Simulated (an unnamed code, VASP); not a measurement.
# C: VASP beside the unnamed code, part 2 of 2

Aim: how closely do two programs agree when they are given the same cell, functional and k mesh? The cell is taken from a series of runs on this material, whose earlier steps may have relaxed, scaled, displaced or heated it; both programs get it as it stands.

VASP 6.6.1 and the unnamed code.

So far: Starting point; VASP: zone-centre phonons, PBEsol, pair 1.

### 3. The unnamed code: zone-centre phonons, PBEsol, pair 1

Level of this step: the unnamed code beside VASP: Kohn-Sham DFT, plane waves, PBEsol (unnamed code).

The unnamed code runs on its PAW soft_1 files.

The same cell, functional, mesh and smearing now go to the unnamed code, which takes its cutoff from its data sets.

File input.yaml:

```yaml
crystal:
  lattice:
    - [2.5078219422, 0.0, 0.0]
    - [-1.2539109711, 2.1292524609, 0.0]
    - [0.0, 0.0, 23.8]
  atoms:
    - { symbol: C, position: [0.3329101504, 0.6658203008, 0.4201680672] }
    - { symbol: C, position: [0.6670898496, 0.3341796992, 0.4201680672] }
  periodic: [true, true, false]
kpoints:
  mp_grid: { grid: [24, 24, 1] }
hamiltonian:
  xc: pbesol
  pseudopotentials: { kind: paw, paw: { folder: soft_1 }, xc_functional: pbe }
scf:
  occupations: { method: methfessel_paxton, width: 0.2 }
output:
  eigenvalues: true
phonons:
  method: dfpt
```

Run with:

```sh
dft run input.yaml --threads 4 --pin off --max-ram 16384MiB --backend cpu --events-out ev --progress --plain --runs-dir out
```

Numbers of over 12 decimals in the logs are rounded to 6 here.

The log of the run:

```text
Warning: crystal.symmetry: narrowed to the stabiliser of the run's FFT grids — unitary ops 8 → 4. A phonons.method: dfpt run fills in the rows of the dynamical matrix that it does not solve by its symmetry operations, which is exact only for operations that map its FFT grids onto themselves: filled in by any other, the frequencies could depend on the order in which like atoms are typed, or, by more than the grids' own error, on where the crystal sits among the grids' points. Excluded: 4 operations. The run can therefore solve more perturbations, solve them on more k-points, or both, and cost more. [rest of the remark cut]
Engine: dft, aarch64-unknown-linux-gnu
Pseudopotentials: kind: paw
Pseudopotential: C, paw, valence charge 4, recommended cutoff 420 eV (normal), soft_1/C.paw
Functional definition: PBEsol
  exchange = pbesol_x
[... 19 lines left out ...]
SCF iter   6: F=—  HF=-493.355625 eV  |F-HF|=—  |Δ(HF+E_count)|=   8.59e-7  S|Δr|=    0.00e0  Δρ=6.45e-6  dr2=3.99e-8  ethr=9.96e-9  ⟨swp⟩=3.0  Hψ=2229  notcnv=0
SCF iter   7: F=—  HF=-493.355625 eV  |F-HF|=—  |Δ(HF+E_count)|=   4.03e-9  S|Δr|=    0.00e0  Δρ=9.08e-7  dr2=8.16e-10  ethr=4.99e-10  ⟨swp⟩=3.1  Hψ=2209  notcnv=0
SCF iter   8: F=—  HF=-493.355625 eV  |F-HF|=—  |Δ(HF+E_count)|=  2.70e-10  S|Δr|=    0.00e0  Δρ=1.97e-7  dr2=3.44e-11  ethr=1.02e-11  ⟨swp⟩=2.9  Hψ=2190  notcnv=0
SCF iter   9: F=-493.355625 eV  HF=-493.355625 eV  |F-HF|=6.82e-13  |Δ(HF+E_count)|=  1.22e-11  S|Δr|=    0.00e0  Δρ=3.93e-8  dr2=9.82e-13  ethr=1.00e-12  ⟨swp⟩=12.3  Hψ=12206  notcnv=0
SCF 1 converged in 9 iterations: F = -493.355625 eV  dr2 = 9.82e-13
  greatest PAW one-centre occupation: 0.667 electrons in one spin orbital (limit 2), on the C atom at site 1 (counted from 0), in its partial waves of l = 0
DFPT response loops at Γ: preconditioner auto → none (partly filled bands, converged f_vac=0.822); β = 0.50; Broyden in place of MSR1
SCF converged after 9 iterations
Stability not checked: this state was not tested for a lower state beside it, because cold or Methfessel-Paxton smearing, or corrected tetrahedra, fill the levels in a way that the test cannot read (fill_not_monotonic; see scf.lower_state_search)
Free energy (F): -493.355625 eV
Harris-Foulkes:  -493.355625 eV  (|F-HF|=6.82e-13)
Internal energy: -493.355491 eV  (E = F + TS)
E sigma→0 (E₀):  -493.355592 eV
Entropy (-TS):   -0.000134 eV (-0.067 meV/atom)
Fermi energy:    -4.388779 eV
Step filling:    the computed levels leave a gap of 0.2080 eV = 1.0 smearing widths at the electron count; against every level under it full and every level over it empty, smearing changes F+E_penalty+E_count by +0.035 meV and its σ→0 estimate by +0.068 meV
--- Per-component energies (eV) ---
  E_band       = -107.515913
  E_kinetic    = 175.196714
  E_local      = -6045.749579  (includes V_loc(G=0)·N_el)
  E_nonlocal   = 46.788676
  E_hartree    = 2923.231554
  E_xc         = -92.643728
  E_vxc        = -114.483171  (∫ρ·V_xc dr)
  E_paw        = -192.263341  (= ΣΔE_a)
  E_vpaw       = -15.731711  (= ΣTr[D̂ρ^β])
  E_aug_tail   = 0.000031  (compensation charges beyond the density's cutoff)
  E_ewald      = 2692.041980
  E_core_change = 0.042201  (= ΣΔE_core)
  E_smearing   = -0.000134  (= −TS)
  E_closure    = -0.000000  (closes the sum)
  Σ components = -493.355625   (vs F -493.355625, Δ=0.00e0)
--- Band table (eV; the first three rows and the last of 157) ---
  k-point 0: bands = ["-23.7125", "-11.9025", "-7.4899", "-7.3125", "-0.9219 (-0.9222°)", "-0.1532 (-0.1727°)", "0.4953", "0.7705"]
  k-point 1: bands = ["-23.6712", "-11.8531", "-7.5833", "-7.4751", "-0.8659 (-0.8662°)", "-0.0963 (-0.1157°)", "0.5525", "0.8276"]
  k-point 2: bands = ["-23.5472", "-11.7050", "-7.9395", "-7.8431", "-0.6980 (-0.6983°)", "0.0742 (0.0551°)", "0.7243", "0.9987"]
  k-point 156: bands = ["-19.5738", "-14.7185", "-13.2751", "-7.1771", "-1.5687", "4.8172 (4.8171°)", "5.4945", "6.4282"]
  ° read free of the cell's end (the report's vacuum.weakly_bound_levels)
--- Phonons (Γ-DFPT): 3 representative perturbations + reference, on 157 of 576 k-points (Σ response iterations 13) ---
  ASR residual: 6.710e-5 → 0.000e0 eV/Å²; symmetrization residual: 1.832e-7 eV/Å²
  The last average, over the group as it would stand without the narrowing to the FFT grids, took up to 7.105e-15 eV/Å² of the zone centre's force constants
  ASR residual per site (eV/Å²): 6.71e-5 6.71e-5
  Γ frequencies (cm⁻¹): 0.00 0.00 0.00 878.66 1484.50 1525.10
  non-analytic LO–TO correction: not included (Born effective charges unavailable; polar crystals: no LO–TO splitting at Γ)
```

Wall time 16 s (4 threads of Arm Neoverse V1, shared host); peak memory 0.71 GiB.

### 4. Comparison

Known differences besides the potentials themselves: the unnamed code cuts the interaction across the vacuum, VASP repeats the sheet with a dipole correction (LDIPOL); the cutoff is 420 eV in the unnamed code and 600 eV in VASP; the unnamed code makes its cores anew for this functional, VASP keeps those of its PBE data sets. Total energies have different zeros and are not compared.

Both answers:

```csv
quantity,unnamed code,VASP,difference
optical mode 1 (cm⁻¹),878.7,876.4,+0.26 %
optical mode 2 (cm⁻¹),1484.5,1488.3,-0.26 %
optical mode 3 (cm⁻¹),1525.1,1528.0,-0.19 %
```

Modes are paired by rising frequency, not by their patterns, so a pair may set unlike modes beside each other; they are those without the splitting of longitudinal modes. Where the cell holds vacuum, a pressure given here is an average over it and none of the material.

### 5. The unnamed code: zone-centre phonons, PBEsol, pair 2

Second derivatives magnify differences that forces hide, and they need a tight electronic threshold.

The cell is taken from a series of runs on this material, whose earlier steps may have relaxed, scaled, displaced or heated it; both programs get it as it stands.

input.yaml, the sections that differ from step 3:

```yaml
crystal:
  lattice:
    - [2.458648963, 0.0, 0.0]
    - [-1.2293244815, 2.1718375101, 0.0]
    - [0.0, 0.0, 23.8]
  atoms:
    - { symbol: C, position: [0.3337154515, 0.6674309031, 0.4201680672] }
    - { symbol: C, position: [0.6662845485, 0.3325690969, 0.4201680672] }
  periodic: [true, true, false]
# kpoints, hamiltonian, scf, output, phonons: as in step 3
```

The log of the run:

```text
[...]
Crystal: 2 atoms, lattice volume = 127.087 Å³
Basis set: ecut = 420 eV, 2421 PW (Γ), exchange–correlation on 36×36×320 points (8 copies of the dense FFT grid, shifted against one another)
Bands: 8, of which v1, the nominal top of the filled ones, is band 4 counted from 1 (3 counted from 0)
Symmetry: 8 space group operations
[...]
Entropy (-TS):   -0.000135 eV (-0.068 meV/atom)
Fermi energy:    -4.388728 eV
[...]
--- Band table (eV; the first three rows and the last of 157) ---
[...]
° read free of the cell's end (the report's vacuum.weakly_bound_levels)
[...]
ASR residual: 7.272e-5 → 0.000e0 eV/Å²; symmetrization residual: 4.044e-7 eV/Å²
[...]
ASR residual per site (eV/Å²): 7.27e-5 7.27e-5
  Γ frequencies (cm⁻¹): 0.00 0.00 0.00 878.67 1494.38 1515.50
[...]
[key lines of the parts left out:]
SCF converged after 9 iterations
Free energy (F): -493.355562 eV
```

Run time: 15 s. Hardware: 4 threads of Arm Neoverse V1, shared host; peak memory 0.71 GiB.

### 6. VASP: zone-centre phonons, PBEsol, pair 2

The same cell, functional, mesh and smearing now go to VASP, with its own data sets.

File INCAR:

```
SYSTEM = C
PREC = Accurate
ENCUT = 600
EDIFF = 1E-08
NELM = 120
ISMEAR = 1
SIGMA = 0.2
LREAL = .FALSE.
ALGO = Normal
GGA = PS
NBANDS = 10
LORBIT = 11
LWAVE = .FALSE.
LCHARG = .FALSE.
ISIF = 2
LDIPOL = .TRUE.
IDIPOL = 3
DIPOL = 0.5 0.5 0.42
LVHAR = .TRUE.
IBRION = 8
LASPH = .TRUE.
GGA_COMPAT = .FALSE.
EFERMI = MIDGAP
NELMDL = -8
KPAR = 2
```

File POSCAR:

```
C
1.0
    2.4586489630      0.0000000000      0.0000000000
   -1.2293244815      2.1718375101      0.0000000000
    0.0000000000      0.0000000000     23.8000000000
C
2
Direct
    0.3337154515      0.6674309031      0.4201680672
    0.6662845485      0.3325690969      0.4201680672
```

File KPOINTS:

```
Automatic mesh
0
Gamma
24 24 1
0 0 0
```

PAW data sets: C (PBE family, release 64).

Run with:

```sh
mpirun -np 2 vasp_std
```

The log of the run:

```text
[banner, memory and clock lines left out]
running    2 mpi-ranks, on    1 nodes
[...]
[... a notice as in an earlier step ...]

 LDA part: xc-table for (Slater+PW92), standard interpolation
 POSCAR, INCAR and KPOINTS ok, starting setup
[...]
entering main loop
       N       E                     dE             d eps       ncg     rms          rms(c)
DAV:   1     0.653150236732E+02    0.65315E+02   -0.33539E+03  3140   0.635E+02
DAV:   2    -0.140367358427E+02   -0.79352E+02   -0.65309E+02  4532   0.120E+02
DAV:   3    -0.203765737150E+02   -0.63398E+01   -0.63346E+01  4496   0.491E+01
DAV:   4    -0.204430835693E+02   -0.66510E-01   -0.66498E-01  4970   0.551E+00
[...]
DAV:  23    -0.192680589042E+02   -0.12729E-06   -0.65170E-10  4210   0.138E-04    0.449E-05
DAV:  24    -0.192680589722E+02   -0.67965E-07   -0.66575E-10  3562   0.106E-04    0.942E-06
DAV:  25    -0.192680589772E+02   -0.50184E-08   -0.15213E-11  4134   0.221E-05
   1 F= -.19268059E+02 E0= -.19268014E+02  d E =-.133948E-03
[...]
RMM:  12    -0.117487218683E+00   -0.16223E-06   -0.74235E-10  7116   0.154E-04    0.511E-06
RMM:  13    -0.117487170172E+00    0.48510E-07    0.89449E-08  7174   0.120E-04    0.219E-06
RMM:  14    -0.117487174647E+00   -0.44750E-08   -0.42442E-08  7168   0.123E-04    0.213E-06
 first order change of Fermi-energy  -0.88165E-01
 force on displaced ion       1 direction 2 :   0.000 -49.547   0.000
 Linear response progress:
  Degree of freedom:   3/  3
       N       E                     dE             d eps       ncg     rms          rms(c)
RMM:   1    -0.139827364048E+00   -0.13983E+00    0.10171E-02  7188   0.173E+00
RMM:   2    -0.139601222393E+00    0.22614E-03   -0.14773E-03  6158   0.252E-01    0.165E-01
RMM:   3    -0.139415354306E+00    0.18587E-03   -0.90324E-05  5327   0.696E-02    0.957E-02
RMM:   4    -0.139604303743E+00   -0.18895E-03   -0.14168E-04  6536   0.780E-02    0.867E-03
[...]
RMM:  18    -0.139910971262E+00   -0.17287E-06   -0.56183E-08  6580   0.111E-04    0.280E-07
RMM:  19    -0.139910989239E+00   -0.17977E-07    0.65743E-09  6707   0.102E-04    0.131E-07
RMM:  20    -0.139910994643E+00   -0.54041E-08   -0.57454E-08  6619   0.102E-04    0.205E-07
 first order change of Fermi-energy   0.11097E+00
 force on displaced ion       1 direction 3 :  -0.000   0.000 -16.963
 Linear response finished
```

OUTCAR, selected parts (step 6):

```text
  Total       -0.3502101     -2.1820121     -0.0349834      0.0000000      0.0000000      0.0000000
  in kB       -4.4150780    -27.5085011     -0.4410342      0.0000000      0.0000000      0.0000000
  external PRESSURE =     -10.7882044 kB  Pullay stress =       0.0000000 kB

 POSITION                                       TOTAL-FORCE (eV/Angst)
 -----------------------------------------------------------------------------------
     -0.00000      1.44955     10.00000         0.000000      0.005181     -0.000000
      1.22932      0.72229     10.00000        -0.000000     -0.005181      0.000000
 -----------------------------------------------------------------------------------
    total drift:                               -0.000000      0.000000      0.000002

[... 1 part as in an earlier step ...]

[... 1 further part left out ...]
```

### 7. Side by side

The two programs side by side:

```csv
quantity,unnamed code,VASP,difference
optical mode 1 (cm⁻¹),878.7,876.4,+0.26 %
optical mode 2 (cm⁻¹),1494.4,1497.8,-0.23 %
optical mode 3 (cm⁻¹),1515.5,1518.7,-0.21 %
```

Modes are paired by rising frequency, not by their patterns, so a pair may set unlike modes beside each other; they are those without the splitting of longitudinal modes. Where the cell holds vacuum, a pressure given here is an average over it and none of the material.

### 8. The unnamed code: zone-centre phonons, PBEsol, pair 3

Second derivatives magnify differences that forces hide, and they need a tight electronic threshold.

The cell is taken from a series of runs on this material, whose earlier steps may have relaxed, scaled, displaced or heated it; both programs get it as it stands.

input.yaml, the sections that differ from step 5:

```yaml
crystal:
  lattice:
    - [2.5324084318, 0.0, 0.0]
    - [-1.2662042159, 2.1292524609, 0.0]
    - [0.0, 0.0, 23.8]
  atoms:
    - { symbol: C, position: [0.3327322609, 0.6654645218, 0.4201680672] }
    - { symbol: C, position: [0.6672677391, 0.3345354782, 0.4201680672] }
  periodic: [true, true, false]
scf:
  occupations: { method: fixed }
# kpoints, hamiltonian, output, phonons: as in step 5
```

Run with:

```sh
dft run input.yaml --threads 4 --pin off --max-ram 16384MiB --backend cpu --events-out ev --progress --plain --runs-dir out
```

The log of the run:

```text
[...]
Crystal: 2 atoms, lattice volume = 128.333 Å³
Basis set: ecut = 420 eV, 2473 PW (Γ), exchange–correlation on 36×36×320 points (8 copies of the dense FFT grid, shifted against one another)
Bands: 8, of which v1, the nominal top of the filled ones, is band 4 counted from 1 (3 counted from 0)
Symmetry: 8 space group operations
[...]
E sigma→0 (E₀):  -493.328696 eV
Fermi energy:    -4.583997 eV
[...]
--- Band table (eV; the first three rows and the last of 157) ---
[...]
° read free of the cell's end (the report's vacuum.weakly_bound_levels)
[...]
ASR residual: 3.215e-4 → 0.000e0 eV/Å²; symmetrization residual: 7.610e-7 eV/Å²
[...]
ASR residual per site (eV/Å²): 3.22e-4 3.22e-4
  Γ frequencies (cm⁻¹): 0.00 0.00 0.00 878.44 1451.27 1527.55
[...]
[key lines of the parts left out:]
SCF converged after 8 iterations
Free energy (F): -493.328696 eV
```

It took 16 s on 4 threads of Arm Neoverse V1, shared host; peak memory 0.71 GiB.

### 9. VASP: zone-centre phonons, PBEsol, pair 3

The same cell, functional and mesh now go to VASP, with its own data sets.

Changes to INCAR since step 6:

```diff
@@ -5,4 +5,4 @@
 NELM = 120
-ISMEAR = 1
-SIGMA = 0.2
+ISMEAR = 0
+SIGMA = 0.01
 LREAL = .FALSE.
```

File POSCAR:

```
C
1.0
    2.5324084318      0.0000000000      0.0000000000
   -1.2662042159      2.1292524609      0.0000000000
    0.0000000000      0.0000000000     23.8000000000
C
2
Direct
    0.3327322609      0.6654645218      0.4201680672
    0.6672677391      0.3345354782      0.4201680672
```

KPOINTS is that of step 6.

Run with:

```sh
mpirun -np 2 vasp_std
```

The log of the run:

```text
[... set-up lines as in an earlier step ...]
 entering main loop
       N       E                     dE             d eps       ncg     rms          rms(c)
DAV:   1     0.638233628686E+02    0.63823E+02   -0.32924E+03  3148   0.628E+02
DAV:   2    -0.141535307383E+02   -0.77977E+02   -0.63261E+02  4536   0.117E+02
DAV:   3    -0.203010559516E+02   -0.61475E+01   -0.60747E+01  4438   0.478E+01
DAV:   4    -0.203653008059E+02   -0.64245E-01   -0.64224E-01  4918   0.531E+00
[...]
DAV:  23    -0.192423788853E+02   -0.11999E-06   -0.58821E-10  4004   0.126E-04    0.450E-05
DAV:  24    -0.192423789465E+02   -0.61247E-07   -0.59302E-10  3452   0.997E-05    0.927E-06
DAV:  25    -0.192423789513E+02   -0.47503E-08   -0.15487E-11  4016   0.234E-05
   1 F= -.19242379E+02 E0= -.19242379E+02  d E =-.126361-110
 Linear response reoptimize wavefunctions to high precision
DAV:   1    -0.192423789535E+02   -0.22261E-08   -0.38316E-12  3362   0.218E-05
DAV:   2    -0.192423789535E+02   -0.86402E-11    0.30023E-12  4886   0.777E-07
 Linear response DOF=           3
 Linear response progress:
[...]
RMM:  13    -0.117618423172E+00    0.19255E-07   -0.15117E-08  7139   0.790E-05    0.465E-06
RMM:  14    -0.117618433844E+00   -0.10672E-07    0.24887E-08  7166   0.792E-05    0.325E-06
RMM:  15    -0.117618424779E+00    0.90651E-08    0.90999E-08  7161   0.652E-05    0.122E-06
 first order change of Fermi-energy   0.12919E+00
 force on displaced ion       1 direction 2 :   0.000 -51.738   0.000
 Linear response progress:
  Degree of freedom:   3/  3
       N       E                     dE             d eps       ncg     rms          rms(c)
RMM:   1    -0.139253989924E+00   -0.13925E+00    0.92026E-03  7172   0.173E+00
RMM:   2    -0.139027912986E+00    0.22608E-03   -0.14677E-03  6081   0.251E-01    0.162E-01
RMM:   3    -0.138847870694E+00    0.18004E-03   -0.88401E-05  5326   0.683E-02    0.942E-02
RMM:   4    -0.139034597818E+00   -0.18673E-03   -0.14074E-04  6539   0.769E-02    0.874E-03
[...]
RMM:  18    -0.139337995088E+00   -0.18593E-06    0.47911E-08  6586   0.561E-05    0.326E-07
RMM:  19    -0.139338011881E+00   -0.16793E-07    0.53241E-08  6679   0.449E-05    0.127E-07
RMM:  20    -0.139338016820E+00   -0.49395E-08    0.62280E-08  6578   0.448E-05    0.154E-07
 first order change of Fermi-energy   0.10990E+00
 force on displaced ion       1 direction 3 :  -0.000  -0.000 -16.955
 Linear response finished
```

From OUTCAR (step 9):

```text
  Total       -3.2360583     -0.5525873     -0.0345537      0.0000000      0.0000000      0.0000000
  in kB      -40.4007150     -6.8988004     -0.4313876      0.0000000      0.0000000      0.0000000
  external PRESSURE =     -15.9103010 kB  Pullay stress =       0.0000000 kB

 POSITION                                       TOTAL-FORCE (eV/Angst)
 -----------------------------------------------------------------------------------
      0.00000      1.41694     10.00000        -0.000000     -0.006285      0.000000
      1.26620      0.71231     10.00000         0.000000      0.006285      0.000000
 -----------------------------------------------------------------------------------
    total drift:                               -0.000000     -0.000000      0.000001

[... 1 part as in an earlier step ...]

[... 1 further part left out ...]
```

### 10. Differences

What differs besides the data sets and the points named for the pairs above, as far as they apply: fixed occupations in the unnamed code, narrow Gaussian smearing in VASP. Total energies have different zeros and are not compared.

The two programs side by side:

```csv
quantity,unnamed code,VASP,difference
optical mode 1 (cm⁻¹),878.4,876.2,+0.26 %
optical mode 2 (cm⁻¹),1451.3,1455.5,-0.29 %
optical mode 3 (cm⁻¹),1527.5,1530.6,-0.20 %
```

Modes are paired by rising frequency, not by their patterns, so a pair may set unlike modes beside each other; they are those without the splitting of longitudinal modes. Where the cell holds vacuum, a pressure given here is an average over it and none of the material.

### 11. Summary of results

| Property | Result |
| --- | --- |
| r.m.s. difference of the optical zone-centre modes, each program's sorted by frequency (zone-centre phonons, PBEsol, pair 1) | 3.1 cm⁻¹ |
| r.m.s. difference of the optical zone-centre modes, each program's sorted by frequency (zone-centre phonons, PBEsol, pair 2) | 3.0 cm⁻¹ |
| r.m.s. difference of the optical zone-centre modes, each program's sorted by frequency (zone-centre phonons, PBEsol, pair 3) | 3.3 cm⁻¹ |

In words: The r.m.s. difference of the optical zone-centre modes, each program's sorted by frequency is 3.1 cm⁻¹ (zone-centre phonons, PBEsol, pair 1). 1 further pair of this series is not shown here. How closely two codes agree says nothing of how well the functional describes the real material.

### A check: the dipole correction in a response run

The input of VASP's phonon run in step 9 combines linear response (IBRION = 8) with the dipole correction (LDIPOL). VASP doesn't warn of that, but in this version the combination can spoil the modes that move atoms along the normal.

The rerun leaves the dipole correction out. Changes to INCAR:

```diff
-LDIPOL = .TRUE.
-IDIPOL = 3
-DIPOL = 0.5 0.5 0.42
-LVHAR = .TRUE.
-KPAR = 2
+KPAR = 8
```

KPAR shares the k points among the ranks. The runs side by side:

| run | LDIPOL |
| --- | --- |
| first run | on |
| rerun | off |
| finite displacements | on |

The modes in cm⁻¹, with imaginary ones negative and each column sorted, so that a row need not be the same vibration throughout:

| no. | first run | rerun | finite displacements | unnamed code, unchanged |
| --- | --- | --- | --- | --- |
| 1 | 0.0 | 0.0 | 0.0 | 0.0 |
| 2 | 0.0 | 0.0 | 0.0 | 0.0 |
| 3 | 0.0 | 0.0 | 0.0 | 0.0 |
| 4 | 876.2 | 876.2 | 876.2 | 878.4 |
| 5 | 1455.5 | 1455.5 | 1459.5 | 1451.3 |
| 6 | 1530.6 | 1530.6 | 1530.5 | 1527.5 |

Finite displacements (IBRION = 6) are an independent check, and do work with the dipole correction. Row by row, the rerun and that check differ by at most 4.0 cm⁻¹. The first run was on 2 MPI ranks of AMD EPYC 7R43 (Zen 3), shared host. The new runs used another build of VASP 6.6.1, on 8 MPI ranks of AMD EPYC (Zen 4) in a virtual machine, shared host.

Other runs of this study shared this setting, and were rerun too (modes are numbered from the lowest):

| run | quantity | first | rerun |
| --- | --- | --- | --- |
| PBEsol phonon run, first cell vector 2.508 Å | mode 4 (cm⁻¹) | 876.4 | 876.4 |
|  | mode 5 (cm⁻¹) | 1488.3 | 1488.3 |
| PBEsol phonon run, first cell vector 2.459 Å (step 6) | mode 4 (cm⁻¹) | 876.4 | 876.4 |
|  | mode 5 (cm⁻¹) | 1497.8 | 1497.8 |

Row by row, the first run and the rerun differ by at most 0.1 cm⁻¹. Row by row, the rerun and the unnamed code differ by at most 4.3 cm⁻¹. The other numbers above are still those of the first settings.

[Lines on the potential files, build, host, timing and source positions are cut from VASP's logs without a mark.]

[Logs are printed without paths, hosts, clocks, repeated set-up lines and the standing remarks that a program may print on its own settings, such as how far it seeks lower states.]

[Hosts, paths, dates, database ids (printed as entryN), source tags and the programs' standing remarks are cut or masked in the printed files.]

[VASP runs that did not converge can be left out without a line of their own.]
